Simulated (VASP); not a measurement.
# AgI (P6_3mc) in VASP: dielectric tensor with r2SCAN

Aim: the dielectric tensor of AgI with r2SCAN.

Everything below comes from runs of VASP 6.6.1. Logs are shortened: lines on timing, memory, paths and dates and some standing lists are left out, and cuts for length are marked.

## 1. The cell of the first run

It takes space group P6_3mc (No. 186, hexagonal). The conventional cell has a = 4.651 Å, b = 4.651 Å, c = 7.600 Å, α = 90.00°, β = 90.00°, γ = 120.00°. Ag (site symmetry 3m) has 4 I at 2.85 Å within 3.8 Å. I (site symmetry 3m) has 4 Ag at 2.85 Å within 3.8 Å.

## 2. Dielectric tensor, r2SCAN

Contents of INCAR:

```
PREC = Accurate
ENCUT = 440
EDIFF = 1E-8
ISMEAR = 0
SIGMA = 0.01
LREAL = F
LASPH = T
NELM = 120
ALGO = Normal
ISIF = 2
LWAVE = F
LCHARG = F
METAGGA = R2SCAN
LMIXTAU = T
LCALCEPS = T
GGA_COMPAT = F
```

Contents of KPOINTS:

```
regular mesh
0
Gamma
  6 6 4
```

Contents of POSCAR:

```
AgI
1.0
    4.6507453634      0.0000000000      0.0000000000
   -2.3253726817      4.0276636312      0.0000000000
    0.0000000000      0.0000000000      7.5997061756
Ag I
2 2
Direct
    0.6666666667      0.3333333333      0.6275234352
    0.3333333333      0.6666666667      0.1275234352
    0.6666666667      0.3333333333      0.0024765648
    0.3333333333      0.6666666667      0.5024765648
```

Potentials or basis: VASP PAW PBE potentials, release 64 (Ag, I).

Launch:

```sh
cat potpaw_PBE.64/Ag/POTCAR potpaw_PBE.64/I/POTCAR > POTCAR
mpirun -np 1 vasp_std > vasp.out
```

OUTCAR:

```text
PREC = Accurate
   ENCUT = 440
   EDIFF = 1E-8
   ISMEAR = 0
   LREAL = F
   LASPH = T
   NELM = 120
   ISIF = 2
   METAGGA = R2SCAN

 ion  position               nearest neighbor table
   1  0.667  0.333  0.628-   4 2.85   4 2.85   4 2.85   3 2.85
   2  0.333  0.667  0.128-   3 2.85   3 2.85   3 2.85   4 2.85
   3  0.667  0.333  0.002-   2 2.85   2 2.85   2 2.85   1 2.85
   4  0.333  0.667  0.502-   1 2.85   1 2.85   1 2.85   2 2.85

  LATTYP: Found a hexagonal cell.
 ALAT       =     4.6507453634
 C/A-ratio  =     1.6340834816

  Lattice vectors:

 A1 = (   4.6507453634,   0.0000000000,   0.0000000000)
 A2 = (  -2.3253726817,   4.0276636312,   0.0000000000)
 A3 = (   0.0000000000,   0.0000000000,   7.5997061756)

Analysis of symmetry for initial positions (statically):
=====================================================================
 Subroutine PRICEL returns:
 Original cell was already a primitive cell.

 Routine SETGRP: Setting up the symmetry group for a
 hexagonal supercell.

 Subroutine GETGRP returns: Found 12 space group operations
 (whereof  6 operations were pure point group operations)
 out of a pool of 24 trial point group operations.

The static configuration has the point symmetry C_3v.
 The point group associated with its full space group is C_6v.

Analysis of symmetry for dynamics (positions and initial velocities):
=====================================================================
 Subroutine PRICEL returns:
 Original cell was already a primitive cell.

 Routine SETGRP: Setting up the symmetry group for a
 hexagonal supercell.

 Subroutine GETGRP returns: Found 12 space group operations
 (whereof  6 operations were pure point group operations)
 out of a pool of 24 trial point group operations.

The dynamic configuration has the point symmetry C_3v.
 The point group associated with its full space group is C_6v.

 Subroutine INISYM returns: Found 12 space group operations
 (whereof  6 operations are pure point group operations),
 and found     1 'primitive' translations

----------------------------------------------------------------------------------------

                                     Primitive cell

  volume of cell :     142.3549

  direct lattice vectors                    reciprocal lattice vectors
     4.650745363  0.000000000  0.000000000     0.215019297  0.124141449  0.000000000
    -2.325372682  4.027663631  0.000000000     0.000000000  0.248282898  0.000000000
     0.000000000  0.000000000  7.599706176     0.000000000  0.000000000  0.131584035

  length of vectors
     4.650745363  4.650745363  7.599706176     0.248282898  0.248282898  0.131584035

  position of ions in fractional coordinates (direct lattice)
     0.666666667  0.333333333  0.627523435
     0.333333333  0.666666667  0.127523435
     0.666666667  0.333333333  0.002476565
     0.333333333  0.666666667  0.502476565

  ion indices of the primitive-cell ions
   primitive index   ion index
                 1           1
                 2           2
                 3           3
                 4           4

----------------------------------------------------------------------------------------

 KPOINTS: regular mesh

Automatic generation of k-mesh.
 Grid dimensions read from file:
 generate k-points for:    6    6    4

 Generating k-lattice:

  Cartesian coordinates                     Fractional coordinates (reciprocal lattice)
     0.035836550  0.020690242  0.000000000     0.166666667 -0.000000000  0.000000000
     0.000000000  0.041380483  0.000000000     0.000000000  0.166666667  0.000000000
     0.000000000  0.000000000  0.032896009     0.000000000  0.000000000  0.250000000

  Length of vectors
     0.041380483  0.041380483  0.032896009

  Shift w.r.t. Gamma in fractional coordinates (k-lattice)
     0.000000000  0.000000000  0.000000000

 Subroutine IBZKPT returns following result:
 ===========================================

 Found     21 irreducible k-points:

 Following reciprocal coordinates:
            Coordinates               Weight
  0.000000  0.000000  0.000000      1.000000
  0.166667  0.000000  0.000000      6.000000
  0.333333  0.000000  0.000000      6.000000
  0.500000  0.000000  0.000000      3.000000
  0.166667  0.166667  0.000000      6.000000
  0.333333  0.166667  0.000000     12.000000
[... 13 lines left out ...]
  0.333333  0.166667  0.500000     12.000000
  0.333333  0.333333  0.500000      2.000000
   k-points           NKPTS =     21   k-points in BZ     NKDIM =     21   number of bands    NBANDS=     22
   number of dos      NEDOS =    301   number of ions     NIONS =      4
   total plane-waves  NPLWV =  55296
   dimension x,y,z NGX =    32 NGY =   32 NGZ =   54
   dimension x,y,z NGXF=    64 NGYF=   64 NGZF=  108
   ions per type =               2   2
   NGX,Y,Z   is equivalent  to a cutoff of  11.44, 11.44, 11.81 a.u.
   NGXF,Y,Z  is equivalent  to a cutoff of  22.88, 22.88, 23.63 a.u.
 SYSTEM =  unknown system
   PREC   = accura    normal or accurate (medium, high low for compatibility)
   ISTART =      0    job   : 0-new  1-cont  2-samecut
   ICHARG =      2    charge: 1-file 2-atom 10-const
   ISPIN  =      1    spin polarized calculation?
   LNONCOLLINEAR =      F non collinear calculations
   LSORBIT =      F    spin-orbit coupling
   LASPH  =      T    aspherical Exc in radial PAW
   ENCUT  =  440.0 eV  32.34 Ry    5.69 a.u.   7.95  7.95 13.00*2*pi/ulx,y,z
   NELM   =    120;   NELMIN=  2; NELMDL= -5     # of ELM steps
   EDIFF  = 0.1E-07   stopping-criterion for ELM
   LREAL  =      F    real-space projection
   EDIFFG = 0.1E-06   stopping-criterion for IOM
   NSW    =      0    number of steps for IOM
   IBRION =     -1    ionic relax: 0-MD 1-quasi-New 2-CG
   NFREE  =      0    steps in history (QN), initial steepest desc. (CG)
   ISIF   =      2    stress and relaxation
   ISYM   =      2    0-nonsym 1-usesym 2-fastsym
   POTIM  = 0.5000    time-step for ionic-motion
   TEBEG  =    0.0;   TEEND  =   0.0 temperature during run
   PSTRESS=    0.0 pullay stress
   NELECT =      36.0000    total number of electrons
   NUPDOWN=      -1.0000    fix difference up-down
   EMIN   =  10.00;   EMAX   =-10.00  energy-range for DOS
   EFERMI =   0.00;   METHOD = LEGACY
   ISMEAR =     0;   SIGMA  =   0.01  broadening in eV -4-tet -1-fermi 0-gaus
   EFERMI_NEDOS =   21; number of points for ismear=-14 and -15
   IALGO  =     38    algorithm
   IMIX   =      4    mixing-type and parameters
     AMIX     =   0.40;   BMIX     =  1.00
     AMIX_MAG =   1.60;   BMIX_MAG =  1.00
  volume/ion in A,a.u.               =      35.59       240.16
  Fermi-wavevector in a.u.,A,eV,Ry     =   1.035265  1.956367 14.582362  1.071773
  Thomas-Fermi vector in A             =   2.169600
   LORBIT       =      0    0 simple, 1 ext, 2 COOP (PROOUT), +10 PAW based schemes
   METAGGA = R2SCAN    functional components
   LHFCALC =     F    Hartree Fock is set to
   AEXX    =    0.0000 exact exchange contribution
   IVDW    =     0    specifies the selected vdW correction
   LEPSILON=     F    determine dielectric tensor
   LRPA    =     F    only Hartree local field effects (RPA)
   LRPA       =     F
 non-spin polarized calculation
 Gauss-broadening in eV      SIGMA  =   0.01
  energy-cutoff  :      440.00
  volume of cell :      142.35
 maximum number of plane-waves:      3012
 NGX is ok and might be reduce to    32
   NGX = 15   NGY = 15   NGZ = 25

 Total electronic dipole moment: p[elc]=(    -0.00000     0.02776     3.10280 ) |e| Angst

 Total electronic dipole moment: p[elc]=(    -0.00000    -0.00000     3.10281 ) |e| Angst

 number of electron      36.0000003 magnetization

 Free energy of the ion-electron system (eV)
  ---------------------------------------------------
  ext. energy  EPLUGINS =         0.00000000
  ---------------------------------------------------
  free energy    TOTEN  =       -93.08177798 eV

  energy without entropy =      -93.08177798  energy(sigma->0) =      -93.08177798

 E-fermi :   2.4927     XC(G=0):  -8.7515

 val. band max:        2.4504335974   @ k =   0.0000   0.0000   0.0000
 cond. band min:   10000.0000000000   @ k =   0.0000   0.0000   0.0000
 fundamental gap:   9997.5495664026
 Fermi energy:         2.4926655144

 k-point     1 :       0.0000    0.0000    0.0000
  band No.  band energies     occupation
      1     -10.5440      2.00000
      2     -10.2699      2.00000
      3      -1.6319      2.00000
      4      -1.6307      2.00000
      5      -1.6307      2.00000
      6      -1.5295      2.00000
[... 14 lines left out ...]
     21   10000.0000      0.00000
     22   10000.0000      0.00000

 k-point     2 :       0.1667    0.0000    0.0000
  band No.  band energies     occupation
      1     -10.4851      2.00000
      2     -10.2413      2.00000
      3      -1.6760      2.00000
      4      -1.5915      2.00000
      5      -1.5866      2.00000
      6      -1.4947      2.00000
[... 14 lines left out ...]
     21   10000.0000      0.00000
     22   10000.0000      0.00000

 k-point     3 :       0.3333    0.0000    0.0000
  band No.  band energies     occupation
      1     -10.3539      2.00000
      2     -10.1925      2.00000
      3      -1.7319      2.00000
      4      -1.5801      2.00000
      5      -1.5032      2.00000
      6      -1.3864      2.00000
[... 14 lines left out ...]
     21   10000.0000      0.00000
     22   10000.0000      0.00000
[... 476 lines left out ...]
 k-point    23 :      -0.3333    0.3333    0.0000
  band No.  band energies     occupation
      1     -10.3539      2.00000
      2     -10.1925      2.00000
      3      -1.7319      2.00000
      4      -1.5801      2.00000
      5      -1.5032      2.00000
      6      -1.3864      2.00000
[... 14 lines left out ...]
     21   10000.0000      0.00000
     22   10000.0000      0.00000

 k-point    24 :      -0.5000    0.5000    0.0000
  band No.  band energies     occupation
      1     -10.2724      2.00000
      2     -10.1814      2.00000
      3      -1.7191      2.00000
      4      -1.5924      2.00000
      5      -1.4656      2.00000
      6      -1.2779      2.00000
[... 14 lines left out ...]
     21   10000.0000      0.00000
     22   10000.0000      0.00000

 [... further k-points ...]

------------------------ aborting loop because EDIFF is reached ----------------------------------------

            Ionic dipole moment: p[ion]=(     0.00000     0.00000   -46.81277 ) |e| Angst

 Total electronic dipole moment: p[elc]=(     0.00000     0.00000     3.13121 ) |e| Angst

 MACROSCOPIC STATIC DIELECTRIC TENSOR (including local field effects)
 ------------------------------------------------------
           4.528865     0.000000     0.000000
           0.000000     4.528865     0.000000
           0.000000     0.000000     4.609742
 ------------------------------------------------------

 PIEZOELECTRIC TENSOR (including local field effects) (e Angst)
          XX          YY          ZZ          XY          YZ          ZX
  --------------------------------------------------------------------------------
  x     0.00000     0.00000     0.00000     0.00000    -0.00000     1.46087
  y    -0.00000     0.00000     0.00000    -0.00000     1.46087     0.00000
  z     1.39619     1.39619    -2.95175     0.00000     0.00000     0.00000

 PIEZOELECTRIC TENSOR (including local field effects) (C/m^2)
          XX          YY          ZZ          XY          YZ          ZX
  --------------------------------------------------------------------------------
  x     0.00000     0.00000     0.00000     0.00000    -0.00000     0.16442
  y    -0.00000     0.00000     0.00000    -0.00000     0.16442     0.00000
  z     0.15714     0.15714    -0.33221     0.00000     0.00000     0.00000

 BORN EFFECTIVE CHARGES (including local field effects) (in |e|, cummulative output)
 ---------------------------------------------------------------------------------
 ion    1
    1     1.19291     0.00000     0.00000
    2     0.00000     1.19291     0.00000
    3     0.00000     0.00000     1.23277
 ion    2
    1     1.19291    -0.00000     0.00000
    2     0.00000     1.19291    -0.00000
    3     0.00000     0.00000     1.23277
 ion    3
    1    -1.19291     0.00000     0.00000
    2     0.00000    -1.19291    -0.00000
    3     0.00000     0.00000    -1.23277
 ion    4
    1    -1.19291     0.00000     0.00000
    2     0.00000    -1.19291     0.00000
    3     0.00000    -0.00000    -1.23277

  FORCE on cell =-STRESS in cart. coord.  units (eV):
  Direction    XX          YY          ZZ          XY          YZ          ZX
  --------------------------------------------------------------------------------------
  -------------------------------------------------------------------------------------
  Total       -0.0857842     -0.0857842     -0.0871638      0.0000000     -0.0000000      0.0000000
  in kB       -0.9654842     -0.9654842     -0.9810122      0.0000000     -0.0000000      0.0000000
  external PRESSURE =      -0.9706602 kB  Pullay stress =       0.0000000 kB

 VOLUME and BASIS-vectors are now :
 -----------------------------------------------------------------------------
  energy-cutoff  :      440.00
  volume of cell :      142.35
      direct lattice vectors                 reciprocal lattice vectors
     4.650745363  0.000000000  0.000000000     0.215019297  0.124141449  0.000000000
    -2.325372682  4.027663631  0.000000000     0.000000000  0.248282898  0.000000000
     0.000000000  0.000000000  7.599706176     0.000000000  0.000000000  0.131584035

 POSITION                                       TOTAL-FORCE (eV/Angst)
 -----------------------------------------------------------------------------------
      2.32537      1.34255      4.76899         0.000000     -0.000000     -0.000763
     -0.00000      2.68511      0.96914        -0.000000      0.000000     -0.000763
      2.32537      1.34255      0.01882        -0.000000     -0.000000      0.000763
     -0.00000      2.68511      3.81867         0.000000      0.000000      0.000763
 -----------------------------------------------------------------------------------
    total drift:                               -0.000000      0.000000      0.005071

  FREE ENERGIE OF THE ION-ELECTRON SYSTEM (eV)
  ---------------------------------------------------
  free  energy   TOTEN  =       -93.0817779776 eV

  energy  without entropy=      -93.0817779776  energy(sigma->0) =      -93.08177798
```

Run time: 63 min. Hardware: 1 thread of Intel Xeon Platinum 8488C (Sapphire Rapids), shared host; peak memory 0.84 GiB.

Results:

| Item | Value |
| --- | --- |
| Band gap on the k mesh | 1.83 eV |
| Electronic dielectric tensor (diagonal) | 4.53, 4.53, 4.61 |
| Born charges (mean of the diagonal) | Ag +1.21; I -1.21 e |

Levels at points of the mesh, in eV from the valence-band top:
| k point | band 16 | band 17 | band 18 | band 19 | band 20 | band 21 |
| --- | --- | --- | --- | --- | --- | --- |
| (0.00, 0.00, 0.00) | -0.06 | 0.00 | 0.00 | 1.83 | 3.10 | 6.29 |
| (0.50, 0.00, 0.00) | -1.70 | -0.97 | -0.68 | 3.76 | 3.98 | 5.14 |
| (0.00, 0.00, 0.50) | -0.35 | -0.35 | -0.35 | 3.10 | 3.10 | 6.03 |
| (0.50, 0.00, 0.50) | -1.18 | -1.17 | -1.17 | 3.68 | 3.68 | 5.28 |

Electronic dielectric tensor:
```
4.53 0.00 0.00
0.00 4.53 0.00
0.00 0.00 4.61
```

Born effective charge tensors (e):
atom 1, Ag
```
1.19 0.00 0.00
0.00 1.19 0.00
0.00 0.00 1.23
```
atom 2, Ag
```
1.19 0.00 0.00
0.00 1.19 0.00
0.00 0.00 1.23
```
atom 3, I
```
-1.19  0.00  0.00
 0.00 -1.19  0.00
 0.00  0.00 -1.23
```
atom 4, I
```
-1.19  0.00  0.00
 0.00 -1.19  0.00
 0.00  0.00 -1.23
```

Dipole moments of the cell (e·Å, modulo the quantum; the electronic one includes what the last applied field induces): ionic 0.000, 0.000, -46.813; electronic 0.000, 0.000, 3.131

Caveat: the PAW data sets were made with another functional, which shifts forces and pressure a little; spin-orbit coupling is left out, which moves the levels of the heavy elements. r2SCAN opens gaps a little over a GGA but as a rule still falls short of measured ones.

Where the log of VASP gives a gap of about 10000 eV, its empty bands hold a placeholder energy. The results here don't use that gap.

A field or a displacement lowers the symmetry, so a later listing in VASP's log can have more k points than the NKPTS at its start.

A closer look at the VASP input:

There is a warning in the output of the VASP run above:

```
One or more components of EFIELD_PEAD are too large for comfort. In
all probability, you are too near to the onset of Zener tunneling.
Possible SOLUTIONS:
) Choose a smaller electric field.
) Use a less dense grid of k-points.
```

The finite field is too strong for this gap and k mesh. Near the onset of Zener tunnelling the polarised state is no longer stable, and the response needn't be linear. A weaker field also needs a tight EDIFF, as the signal shrinks with it.

The run was repeated with this line in the INCAR, and nothing else changed:

```
EFIELD_PEAD = 0.002 0.002 0.002
```

The warning no longer appears.

|  | first run | second run |
| --- | --- | --- |
| electronic dielectric constant, mean of the diagonal | 4.56 | 4.57 |
| largest Born charge in size, mean of the diagonal (e) | 1.21 | 1.24 |

With the change the largest Born charge rises by 0.03 e. The weaker field's signal is nearer the noise of the electronic convergence, so the difference is a guide to the uncertainty rather than a correction.

Both runs used VASP 6.6.1, the later one in a build with local bug fixes that don't change this comparison. The second took 63 min on one core of an Intel Xeon Platinum 8259CL, on a shared host.
